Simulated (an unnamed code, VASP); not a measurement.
# Cross-check of PtSe2 between VASP and the unnamed code

One calculation is typed for both programs; each brings its own data sets. How far apart do they land? The cell is taken from a series of runs on this material, whose earlier steps may have relaxed, scaled, displaced or heated it; both programs get it as it stands.

Calculated with the unnamed code; plane waves, with VASP 6.6.1 beside it; PBE.

## 1. The starting structure

The cell holds 3 atoms: 1 Pt and 2 Se. Cell: a = 3.745 Å, b = 3.745 Å, c = 30.460 Å, α = 90.0°, β = 90.0°, γ = 120.0°. Vacuum lies along c.

## 2. The unnamed code: zone-centre phonons, PBE

The unnamed code runs on its PAW soft_1 files.

Second derivatives magnify differences that forces hide, and they need a tight electronic threshold.

File input.yaml:

```yaml
crystal:
  lattice:
    - [3.7447218442, 0.0, 0.0]
    - [-1.8723609221, 3.2430242472, 0.0]
    - [0.0, 0.0, 30.46]
  atoms:
    - { symbol: Pt, position: [0.3333333333, 0.6666666667, 0.3282994091] }
    - { symbol: Se, position: [0.6666666667, 0.3333333333, 0.3744921888] }
    - { symbol: Se, position: [0.6666666667, 0.3333333333, 0.2821066294] }
  periodic: [true, true, false]
kpoints:
  mp_grid: { grid: [15, 15, 1] }
hamiltonian:
  xc: pbe
  pseudopotentials: { kind: paw, paw: { folder: soft_1 } }
scf:
  occupations: { method: methfessel_paxton, width: 0.2 }
output:
  eigenvalues: true
phonons:
  method: dfpt
```

Run with:

```bash
> dft run input.yaml --threads 4 --pin off --max-ram 16384MiB --backend cpu --events-out ev --progress --plain --runs-dir out
```

Numbers of over 12 decimals in the logs are rounded to 6 here.

What it wrote:

```text
Warning: crystal.symmetry: narrowed to the stabiliser of the run's FFT grids — unitary ops 12 → 6. A phonons.method: dfpt run fills in the rows of the dynamical matrix that it does not solve by its symmetry operations, which is exact only for operations that map its FFT grids onto themselves: filled in by any other, the frequencies could depend on the order in which like atoms are typed, or, by more than the grids' own error, on where the crystal sits among the grids' points. Excluded: 6 operations. The run can therefore solve more perturbations, solve them on more k-points, or both, and cost more. [rest of the remark cut]
Engine: dft, aarch64-unknown-linux-gnu
Pseudopotentials: kind: paw
Pseudopotential: Pt, paw, valence charge 18, recommended cutoff 420 eV (normal), soft_1/Pt.paw
Pseudopotential: Se, paw, valence charge 16, recommended cutoff 420 eV (normal), soft_1/Se.paw
Functional definition: PBE
  parameter kappa = 0.804
  parameter beta = 0.066725
  exchange = pbe_x(kappa = kappa, mu = beta*pi^2/3)
  correlation = pbe_c(beta = beta)
Crystal: 3 atoms, lattice volume = 369.913 Å³
Basis set: ecut = 420 eV, 7277 PW (Γ), exchange–correlation on 54×54×432 points (8 copies of the dense FFT grid, shifted against one another)
Bands: 30, of which v1, the nominal top of the filled ones, is band 25 counted from 1 (24 counted from 0)
Symmetry: 12 space group operations
k-points: 64 of 225 (irreducible under 2 space group operations, time reversal used)
Non-local potential: Pt, projectors of the file, l = 0: 3, l = 1: 2, l = 2: 2, l = 3: 1
Non-local potential: Se, projectors of the file, l = 0: 2, l = 1: 2, l = 2: 3, l = 3: 1
PAW form: soft (Blöchl's): semilocal exchange-correlation on the pseudo side does not see the compensation charge
PAW one-centre angular grid: Pt, 590 points (default); XC on 64 Gauss nodes
PAW one-centre angular grid: Se, 590 points (default); XC on 64 Gauss nodes
Initial density: superposition of atomic densities (neutral atoms: chi_scale 0, normalization atom)
Initial wavefunctions: pseudopotential atomic-orbital guess
Functional: x = pbe(κ = 0.804, μ = 0.219515), c = pbe(β = 0.066725)
SCF iter   1: F=—  HF=-23463.167201 eV  |F-HF|=—  |Δ(HF+E_count)|=         —  Δρ=2.66e-2  dr2=2.79e0  ethr=3.10e-3  ⟨swp⟩=11.3  Hψ=10908  notcnv=0
preconditioner: auto → LDOS  [metal: Δε(μ)=0.043 eV  Ē_g=8.720 eV  σ=0.200 eV  W_gap=0.18  n_scr=36 (ndim 8)  ℏωp=9.1 eV  f_vac=0.785  D(μ)=2.57/eV (n_scr^D=10)  β→1.0]
SCF iter   2: F=—  HF=-23462.740717 eV  |F-HF|=—  |Δ(HF+E_count)|=   4.26e-1  S|Δr|=    0.00e0  Δρ=7.77e-3  dr2=2.07e-1  ethr=3.10e-3  ⟨swp⟩=3.0  Hψ=4966  notcnv=0
SCF iter   3: F=—  HF=-23462.689520 eV  |F-HF|=—  |Δ(HF+E_count)|=   5.12e-2  S|Δr|=    0.00e0  Δρ=3.34e-3  dr2=5.28e-2  ethr=4.14e-4  ⟨swp⟩=3.0  Hψ=4466  notcnv=0
SCF iter   4: F=—  HF=-23462.677055 eV  |F-HF|=—  |Δ(HF+E_count)|=   1.25e-2  S|Δr|=    0.00e0  Δρ=1.41e-3  dr2=9.78e-3  ethr=1.06e-4  ⟨swp⟩=4.0  Hψ=4712  notcnv=0
SCF iter   5: F=—  HF=-23462.675221 eV  |F-HF|=—  |Δ(HF+E_count)|=   1.83e-3  S|Δr|=    0.00e0  Δρ=2.20e-4  dr2=2.48e-4  ethr=1.96e-5  ⟨swp⟩=2.7  Hψ=3233  notcnv=0
SCF iter   6: F=—  HF=-23462.675228 eV  |F-HF|=—  |Δ(HF+E_count)|=   7.06e-6  S|Δr|=    0.00e0  Δρ=4.25e-5  dr2=1.09e-5  ethr=4.96e-7  ⟨swp⟩=2.9  Hψ=3934  notcnv=0
SCF iter   7: F=—  HF=-23462.675226 eV  |F-HF|=—  |Δ(HF+E_count)|=   2.46e-6  S|Δr|=    0.00e0  Δρ=7.72e-6  dr2=4.30e-7  ethr=2.19e-8  ⟨swp⟩=3.4  Hψ=3614  notcnv=0
SCF iter   8: F=—  HF=-23462.675327 eV  |F-HF|=—  |Δ(HF+E_count)|=   1.02e-4  S|Δr|=    0.00e0  Δρ=2.37e-6  dr2=7.09e-8  ethr=8.61e-10  ⟨swp⟩=3.1  Hψ=3980  notcnv=0
SCF iter   9: F=—  HF=-23462.675327 eV  |F-HF|=—  |Δ(HF+E_count)|=   1.08e-7  S|Δr|=    0.00e0  Δρ=8.03e-7  dr2=9.06e-9  ethr=1.42e-10  ⟨swp⟩=3.1  Hψ=4011  notcnv=0
SCF iter  10: F=—  HF=-23462.675327 eV  |F-HF|=—  |Δ(HF+E_count)|=   1.36e-8  S|Δr|=    0.00e0  Δρ=1.74e-7  dr2=2.44e-10  ethr=1.81e-11  ⟨swp⟩=3.1  Hψ=2919  notcnv=0
SCF iter  11: F=-23462.675327 eV  HF=-23462.675327 eV  |F-HF|=2.62e-10  |Δ(HF+E_count)|=   1.34e-9  S|Δr|=    0.00e0  Δρ=3.51e-8  dr2=9.75e-12  ethr=1.00e-12  ⟨swp⟩=13.5  Hψ=15846  notcnv=0
SCF 1 converged in 11 iterations: F = -23462.675327 eV  dr2 = 9.75e-12
  greatest PAW one-centre occupation: 1.000 electrons in one spin orbital (limit 2), on the Pt atom at site 0 (counted from 0), in its partial waves of l = 0
DFPT response loops at Γ: preconditioner auto → none (partly filled bands, converged f_vac=0.787); β = 0.50; Broyden in place of MSR1
SCF converged after 11 iterations
Stability not checked: this state was not tested for a lower state beside it, because cold or Methfessel-Paxton smearing, or corrected tetrahedra, fill the levels in a way that the test cannot read (fill_not_monotonic; see scf.lower_state_search)
Free energy (F): -23462.675327 eV
Harris-Foulkes:  -23462.675327 eV  (|F-HF|=2.62e-10)
Internal energy: -23462.669026 eV  (E = F + TS)
E sigma→0 (E₀):  -23462.673752 eV
Entropy (-TS):   -0.006301 eV (-2.100 meV/atom)
Fermi energy:    -4.614293 eV
--- Per-component energies (eV) ---
  E_band       = -1839.273261
  E_kinetic    = 814.403404
  E_local      = -123012.973698  (includes V_loc(G=0)·N_el)
  E_nonlocal   = -502.740500
  E_hartree    = 61003.603205
  E_xc         = -400.077549
  E_vxc        = -448.826919  (∫ρ·V_xc dr)
  E_paw        = -13745.320701  (= ΣΔE_a)
  E_vpaw       = -696.341662  (= ΣTr[D̂ρ^β])
  E_aug_tail   = 0.000348  (compensation charges beyond the density's cutoff)
  E_ewald      = 52380.436466
  E_smearing   = -0.006301  (= −TS)
  E_closure    = 0.000000  (closes the sum)
  Σ components = -23462.675327   (vs F -23462.675327, Δ=0.00e0)
--- Band table (eV; the first three rows and the last of 64) ---
  k-point 0: bands = [... 21 lower, -6.9469, -5.6959, -4.1860, -4.1860, -3.9580, -3.9580, -2.4653, -0.4637, ... 1 higher]
  k-point 1: bands = [... 21 lower, -7.0010, -5.6538, -4.3523, -4.2004, -4.1411, -4.0593, -2.1508, -0.4073, ... 1 higher]
  k-point 2: bands = [... 21 lower, -7.1602, -5.6085, -4.6631, -4.6457, -4.3353, -4.0195, -1.5259 (-1.5259°), -0.2473, ... 1 higher]
  k-point 63: bands = [... 21 lower, -8.0087, -6.9260, -6.9118, -5.6114, -4.2163, -3.4011, -0.3429, 1.3101, ... 1 higher]
  ° read free of the cell's end (the report's vacuum.weakly_bound_levels)
--- Phonons (Γ-DFPT): 6 representative perturbations + reference, on 64 of 225 k-points (Σ response iterations 32) ---
  ASR residual: 6.022e-5 → 0.000e0 eV/Å²; symmetrization residual: 5.246e-5 eV/Å²
  The last average, over the group as it would stand without the narrowing to the FFT grids, took up to 1.276e-5 eV/Å² of the zone centre's force constants
  ASR residual per site (eV/Å²): 6.02e-5 2.41e-5 4.47e-6
  Γ frequencies (cm⁻¹): 0.00 0.00 0.00 88.87 88.87 98.53 98.53 113.22 186.61
  non-analytic LO–TO correction: not included (Born effective charges unavailable; polar crystals: no LO–TO splitting at Γ)
```

Wall time 3.4 min (4 threads of Arm Neoverse V1, shared host); peak memory 2.4 GiB.

In the SCF lines HF is the Harris–Foulkes energy and dr2 the Hartree energy of the density residual, in eV; the loop may stop once dr2 is under the threshold and the program's other checks hold. Hψ counts applications of the Hamiltonian.

(Continued in part 2 of 2.)

[Lines on the potential files, build, host, timing and source positions are cut from VASP's logs without a mark.]

[Logs are printed without paths, hosts, clocks, repeated set-up lines and the standing remarks that a program may print on its own settings, such as how far it seeks lower states.]

[Hosts, paths, dates, database ids (printed as entryN), source tags and the programs' standing remarks are cut or masked in the printed files.]

[VASP runs that did not converge can be left out without a line of their own.]
